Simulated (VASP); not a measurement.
# SnC3 (P-4m2) in VASP: G0W0 quasiparticle levels with PBE

Aim: the G0W0 quasiparticle levels of SnC3 with PBE.

Everything below comes from runs of VASP 6.6.1. Logs are shortened: lines on timing, memory, paths and dates and some standing lists are left out, and cuts for length are marked.

### 1 The cell of the first run

It takes space group P-4m2 (No. 115, tetragonal). The conventional cell has a = 2.979 Å, b = 2.979 Å, c = 4.644 Å, α = 90.00°, β = 90.00°, γ = 90.00°. Within 2.3 Å of C (site symmetry 2mm) lie 2 C at 1.71 Å and 2 Sn at 2.11 Å. Within 2.3 Å of C (site symmetry -4m2) lie 4 C at 1.71 Å. Within 2.8 Å of Sn (site symmetry -4m2) lie 4 C at 2.11 Å.

### 2 G0W0 quasiparticle levels, PBE

Input file POSCAR:

```
SnC3
1.0
    2.9788882431      0.0000000000      0.0000000000
    0.0000000000      2.9788882431      0.0000000000
    0.0000000000      0.0000000000      4.6435166754
C Sn
3 1
Direct
    0.5000000000      0.0000000000      0.8203632750
    0.5000000000      0.5000000000      0.0000000000
    0.0000000000      0.5000000000      0.1796367250
    0.0000000000      0.0000000000      0.5000000000
```

Input file INCAR.step1:

```
PREC = Accurate
ENCUT = 500
EDIFF = 1E-8
ISMEAR = 0
SIGMA = 0.01
LREAL = False
LASPH = True
NELM = 60
ALGO = Normal
LWAVE = True
LCHARG = False
GGA = PE
```

Input file INCAR.step2:

```
PREC = Accurate
ENCUT = 500
EDIFF = 1E-8
ISMEAR = 0
SIGMA = 0.01
LREAL = False
LASPH = True
NELM = 1
ALGO = Exact
LWAVE = True
LCHARG = False
GGA = PE
NBANDS = 43
LOPTICS = True
ISTART = 1
```

Input file INCAR.step3:

```
PREC = Accurate
ENCUT = 500
EDIFF = 1E-8
ISMEAR = 0
SIGMA = 0.01
LREAL = False
LASPH = True
ALGO = EVGW0
LWAVE = False
LCHARG = False
GGA = PE
NELMGW = 1
NBANDS = 43
ENCUTGW = 60
NOMEGA = 48
PRECFOCK = Fast
ISTART = 1
NBANDSGW = 21
```

Input file KPOINTS:

```
regular mesh
0
Gamma
  4 4 4
```

Potentials or basis: VASP PAW PBE potentials, release 64 (C_GW, Sn_d_GW).

The run is started by

```
> cat potpaw_PBE.64/C_GW/POTCAR potpaw_PBE.64/Sn_d_GW/POTCAR > POTCAR
> cp INCAR.step1 INCAR
> mpirun -np 1 vasp_std > vasp.out
> cp INCAR.step2 INCAR
> mpirun -np 1 vasp_std > vasp.out
> cp INCAR.step3 INCAR
> mpirun -np 1 vasp_std > vasp.out
```

OUTCAR:

```text
PREC = Accurate
   ENCUT = 500
   EDIFF = 1E-8
   ISMEAR = 0
   LREAL = False
   LASPH = True
   GGA = PE
   NELMGW = 1
   ENCUTGW = 60
   PRECFOCK = Fast
   ISTART = 1

 ion  position               nearest neighbor table
   1  0.500  0.000  0.820-   2 1.71   2 1.71   4 2.11   4 2.11
   2  0.500  0.500  0.000-   1 1.71   3 1.71   1 1.71   3 1.71
   3  0.000  0.500  0.180-   2 1.71   2 1.71   4 2.11   4 2.11
   4  0.000  0.000  0.500-   1 2.11   3 2.11   3 2.11   1 2.11

  LATTYP: Found a simple tetragonal cell.
 ALAT       =     2.9788882431
 C/A-ratio  =     1.5588086214

  Lattice vectors:

 A1 = (   2.9788882431,   0.0000000000,   0.0000000000)
 A2 = (   0.0000000000,   2.9788882431,   0.0000000000)
 A3 = (   0.0000000000,   0.0000000000,   4.6435166754)

Analysis of symmetry for initial positions (statically):
=====================================================================
 Subroutine PRICEL returns:
 Original cell was already a primitive cell.

 Routine SETGRP: Setting up the symmetry group for a
 simple tetragonal supercell.

 Subroutine GETGRP returns: Found  8 space group operations
 (whereof  8 operations were pure point group operations)
 out of a pool of 16 trial point group operations.

The static configuration has the point symmetry D_2d.

Analysis of symmetry for dynamics (positions and initial velocities):
=====================================================================
 Subroutine PRICEL returns:
 Original cell was already a primitive cell.

 Routine SETGRP: Setting up the symmetry group for a
 simple tetragonal supercell.

 Subroutine GETGRP returns: Found  8 space group operations
 (whereof  8 operations were pure point group operations)
 out of a pool of 16 trial point group operations.

The dynamic configuration has the point symmetry D_2d.

 Subroutine INISYM returns: Found  8 space group operations
 (whereof  8 operations are pure point group operations),
 and found     1 'primitive' translations

----------------------------------------------------------------------------------------

                                     Primitive cell

  volume of cell :      41.2055

  direct lattice vectors                    reciprocal lattice vectors
     2.978888243  0.000000000  0.000000000     0.335695709  0.000000000  0.000000000
     0.000000000  2.978888243  0.000000000     0.000000000  0.335695709  0.000000000
     0.000000000  0.000000000  4.643516675     0.000000000  0.000000000  0.215354024

  length of vectors
     2.978888243  2.978888243  4.643516675     0.335695709  0.335695709  0.215354024

  position of ions in fractional coordinates (direct lattice)
     0.500000000  0.000000000  0.820363275
     0.500000000  0.500000000  0.000000000
     0.000000000  0.500000000  0.179636725
     0.000000000  0.000000000  0.500000000

  ion indices of the primitive-cell ions
   primitive index   ion index
                 1           1
                 2           2
                 3           3
                 4           4

----------------------------------------------------------------------------------------

 KPOINTS: regular mesh

Automatic generation of k-mesh.
 Grid dimensions read from file:
 generate k-points for:    4    4    4

 Generating k-lattice:

  Cartesian coordinates                     Fractional coordinates (reciprocal lattice)
     0.083923927  0.000000000  0.000000000     0.250000000  0.000000000  0.000000000
     0.000000000  0.083923927  0.000000000     0.000000000  0.250000000  0.000000000
     0.000000000  0.000000000  0.053838506     0.000000000  0.000000000  0.250000000

  Length of vectors
     0.083923927  0.083923927  0.053838506

  Shift w.r.t. Gamma in fractional coordinates (k-lattice)
     0.000000000  0.000000000  0.000000000

 Subroutine IBZKPT returns following result:
 ===========================================

 Found     18 irreducible k-points:

 Following reciprocal coordinates:
            Coordinates               Weight
  0.000000  0.000000  0.000000      1.000000
  0.250000  0.000000  0.000000      4.000000
  0.500000  0.000000  0.000000      2.000000
  0.250000  0.250000  0.000000      4.000000
  0.500000  0.250000  0.000000      4.000000
  0.500000  0.500000  0.000000      1.000000
[... 10 lines left out ...]
  0.500000  0.250000  0.500000      4.000000
  0.500000  0.500000  0.500000      1.000000
   k-points           NKPTS =     18   k-points in BZ     NKDIM =     64   number of bands    NBANDS=     43
   number of dos      NEDOS =    301   number of ions     NIONS =      4
   total plane-waves  NPLWV =  20736
   dimension x,y,z NGX =    24 NGY =   24 NGZ =   36
   dimension x,y,z NGXF=    48 NGYF=   48 NGZF=   72
   ions per type =               3   1
   NGX,Y,Z   is equivalent  to a cutoff of  13.39, 13.39, 12.89 a.u.
   NGXF,Y,Z  is equivalent  to a cutoff of  26.79, 26.79, 25.78 a.u.
 SYSTEM =  unknown system
   PREC   = accura    normal or accurate (medium, high low for compatibility)
   ISTART =      1    job   : 0-new  1-cont  2-samecut
   ICHARG =      0    charge: 1-file 2-atom 10-const
   ISPIN  =      1    spin polarized calculation?
   LNONCOLLINEAR =      F non collinear calculations
   LSORBIT =      F    spin-orbit coupling
   LASPH  =      T    aspherical Exc in radial PAW
   ENCUT  =  500.0 eV  36.75 Ry    6.06 a.u.   5.43  5.43  8.47*2*pi/ulx,y,z
   NELM   =     60;   NELMIN=  2; NELMDL=  0     # of ELM steps
   EDIFF  = 0.1E-07   stopping-criterion for ELM
   LREAL  =      F    real-space projection
   EDIFFG = 0.1E-06   stopping-criterion for IOM
   NSW    =      0    number of steps for IOM
   IBRION =     -1    ionic relax: 0-MD 1-quasi-New 2-CG
   NFREE  =      0    steps in history (QN), initial steepest desc. (CG)
   ISIF   =      0    stress and relaxation
   ISYM   =      3    0-nonsym 1-usesym 2-fastsym
   POTIM  = 0.5000    time-step for ionic-motion
   TEBEG  =    0.0;   TEEND  =   0.0 temperature during run
   PSTRESS=    0.0 pullay stress
   NELECT =      26.0000    total number of electrons
   NUPDOWN=      -1.0000    fix difference up-down
   EMIN   =  10.00;   EMAX   =-10.00  energy-range for DOS
   EFERMI =   0.00;   METHOD = LEGACY
   ISMEAR =     0;   SIGMA  =   0.01  broadening in eV -4-tet -1-fermi 0-gaus
   EFERMI_NEDOS =   21; number of points for ismear=-14 and -15
   IALGO  =     38    algorithm
   IMIX   =      4    mixing-type and parameters
     AMIX     =   0.40;   BMIX     =  1.00
     AMIX_MAG =   1.60;   BMIX_MAG =  1.00
  volume/ion in A,a.u.               =      10.30        69.52
  Fermi-wavevector in a.u.,A,eV,Ry     =   1.404152  2.653463 26.825831  1.971643
  Thomas-Fermi vector in A             =   2.526742
   LORBIT       =      0    0 simple, 1 ext, 2 COOP (PROOUT), +10 PAW based schemes
   GGA     = PE    functional components
   LHFCALC =     T    Hartree Fock is set to
   PRECFOCK=fast      Normal, Fast or Accurate (Low or Medium for compatibility)
   ENCUT4O =  -1.0   cutoff for four orbital integrals eV
   NKREDX  =     1    reduce k-point grid by
   NKREDY  =     1    reduce k-point grid by
   NKREDZ  =     1    reduce k-point grid by
   AEXX    =    1.0000 exact exchange contribution
   HFSCREEN=    0.0000 screening length (either q_TF or 0.3 A-1)
   HFSCREENC=   0.0000 screening length for correlation (either q_TF or 0.3 A-1)
   ENCUTFOCK=  -1.0 apply spherical cutoff to Coloumb kernel
   IVDW    =     0    specifies the selected vdW correction
   LEPSILON=     F    determine dielectric tensor
   LRPA    =     F    only Hartree local field effects (RPA)
   LRPAFORCE           =     F    calculate RPA forces
   ENCUTGW             =  60.0    cutoff for response function in eV
   ENCUTGWSOFT         =  48.0    soft cutoff for Coulomb kernel in GW response function in eV
   ENCUTLF             =  -1.0    cutoff for local field effects
   NELMGW              =     1    number of iterations in solving QP/BSE equation
   NELMHF              =     1    number of iterations in the inner HF iteration
   NKREDLFX            =     1    NKREDLFY  =   1   NKREDLFZ  =   1
 non-spin polarized calculation
 Gauss-broadening in eV      SIGMA  =   0.01
  energy-cutoff  :      500.00
  volume of cell :       41.21
 maximum number of plane-waves:      1065
 NGX is ok and might be reduce to    24
  NGX = 12; NGY = 12; NGZ = 18
   NGX = 11   NGY = 11   NGZ = 17
 maximum number of plane-waves:        56
 NGX is ok and might be reduce to    10

 QP shifts <psi_nk| G(iteration)W_0 |psi_nk>: iteration 1
 for sc-GW calculations column KS-energies equals QP-energies in previous step
 and V_xc(KS)=  KS-energies - (<T + V_ion + V_H > + <T+V_H+V_ion>^1  + <V_x>^1)

 k-point   1 :       0.0000    0.0000    0.0000
  band No.  KS-energies  QP-energies   sigma(KS)   V_xc(KS)     V^pw_x(r,r')   Z            occupation Imag(sigma)

      1     -13.9950     -16.3155     -20.3552     -17.2682     -26.9138       0.7517       2.0000       0.3272
      2     -13.4484     -15.8104     -20.4987     -17.3734     -26.9324       0.7558       2.0000       0.2670
      3     -13.3422     -15.7085     -20.7239     -17.5997     -27.0779       0.7574       2.0000       0.2193
      4     -13.3385     -15.7496     -20.7392     -17.5719     -27.1873       0.7613       2.0000       0.3312
      5     -13.3385     -15.7496     -20.7392     -17.5719     -27.1873       0.7613       2.0000       0.3312
      6      -9.3634      -9.8075     -14.2087     -13.5782     -22.7158       0.7045       2.0000       1.4333
[... 13 lines left out ...]
     20      19.8871      21.5460     -11.6568     -13.8401      -5.6186       0.7598       0.0000      -0.5148
     21      19.8871      21.5460     -11.6568     -13.8401      -5.6186       0.7598       0.0000      -0.5148

 k-point   2 :       0.2500    0.0000    0.0000
  band No.  KS-energies  QP-energies   sigma(KS)   V_xc(KS)     V^pw_x(r,r')   Z            occupation Imag(sigma)

      1     -13.8454     -16.1765     -20.4230     -17.3301     -26.9573       0.7537       2.0000       0.3228
      2     -13.4889     -15.8565     -20.5799     -17.4620     -27.1068       0.7593       2.0000       0.3609
      3     -13.4166     -15.7706     -20.6611     -17.5463     -27.0338       0.7558       2.0000       0.2260
      4     -13.3551     -15.7191     -20.5713     -17.4475     -27.0072       0.7568       2.0000       0.2729
      5     -13.3278     -15.7428     -20.7491     -17.5802     -27.1934       0.7621       2.0000       0.3295
      6      -8.5241      -8.9348     -14.3216     -13.7357     -22.5946       0.7010       2.0000       1.3076
[... 13 lines left out ...]
     20      18.9025      20.5114     -11.8940     -14.0153      -5.9084       0.7585       0.0000      -0.4382
     21      19.2270      20.7428     -11.0854     -13.0282      -5.6293       0.7802       0.0000      -0.4177
[... 358 lines left out ...]
      5     -13.1901     -15.5749     -20.7136     -17.5842     -27.1316       0.7621       2.0000       0.2797
      6      -5.7061      -5.9646     -15.0383     -14.6729     -22.5984       0.7075       2.0000       0.8826
[... 13 lines left out ...]
     20      17.1479      18.8460     -12.4275     -14.6641      -7.0095       0.7592       0.0000      -0.3132
     21      19.3082      20.6951     -11.2933     -13.1053      -5.4523       0.7654       0.0000      -0.4335

 k-point  18 :       0.5000    0.5000    0.5000
  band No.  KS-energies  QP-energies   sigma(KS)   V_xc(KS)     V^pw_x(r,r')   Z            occupation Imag(sigma)

      1     -13.7028     -16.0191     -20.3816     -17.3061     -26.8138       0.7532       2.0000       0.2611
      2     -13.6021     -15.9261     -20.4758     -17.4029     -27.0689       0.7563       2.0000       0.3796
      3     -13.6021     -15.9261     -20.4758     -17.4029     -27.0689       0.7563       2.0000       0.3796
      4     -13.2060     -15.5978     -20.8572     -17.7114     -27.2511       0.7603       2.0000       0.2765
      5     -13.1731     -15.5614     -20.7020     -17.5732     -27.1187       0.7633       2.0000       0.2851
      6      -4.2518      -4.4177     -14.9370     -14.7067     -21.8071       0.7200       2.0000       0.6573
[... 13 lines left out ...]
     20      15.7937      17.1302     -11.8432     -13.5708      -6.7900       0.7736       0.0000      -0.2333
     21      19.1357      20.4464     -10.4710     -12.0808      -5.8289       0.8142       0.0000      -0.2883
```

Wall time 3 min (1 thread of Intel Xeon Platinum 8559C (Emerald Rapids), shared host); peak memory 0.57 GiB.

Results:

| Property | Result |
| --- | --- |
| Quasiparticle gap | 0.60 eV |
| Least direct quasiparticle gap | 1.10 eV |
| Band gap of the starting levels on the mesh | 0.32 eV |
| Least direct gap of the starting levels on the mesh | 0.61 eV |

Caveat: the k points lie up to 0.53 Å⁻¹ apart; screening cutoff and mesh are small and nothing is extrapolated, so the quasiparticle values aren't converged; spin-orbit coupling is left out, which moves the levels of the heavy elements.

Checking the settings:

The output of the VASP run above holds a warning:

```
Automatic setting of frequency mesh for GW failed. Frequency mesh
properly not suitable for determining QP energies. Consider
increasing number of kpoints.
```

The frequency grid, with NOMEGA = 48 and OMEGAMAX left to VASP, is too coarse for a Kohn–Sham gap of 0.32 eV. The warning speaks of k-points, but it appears when OMEGAMAX/NOMEGA is more than about half the Kohn–Sham gap, and a denser frequency grid ends it on the same k mesh.

So the calculation was run again with these lines in the INCAR, and nothing else changed:

```
NOMEGA = 208
OMEGAMAX = 30
```

The warning no longer appears. A third run, with NOMEGA = 320, tests whether that is enough.

|  | first run | second run | third run |
| --- | --- | --- | --- |
| quasiparticle gap (eV) | 0.60 | 0.55 | 0.54 |
| least direct quasiparticle gap (eV) | 1.10 | 1.04 | 1.03 |

The coarse grid made the gap 0.05 eV wider than the second run's. Refining further moves it by only 0.01 eV, so about 0.54 eV is the value to keep from these settings. The k mesh, the bands and the response cutoff are unchanged, so this says nothing about their convergence.

All runs used VASP 6.6.1, the later ones in a build with local bug fixes that don't change this comparison. The second took 143 s on one core of an Intel Xeon 6975P-C, on a shared host.
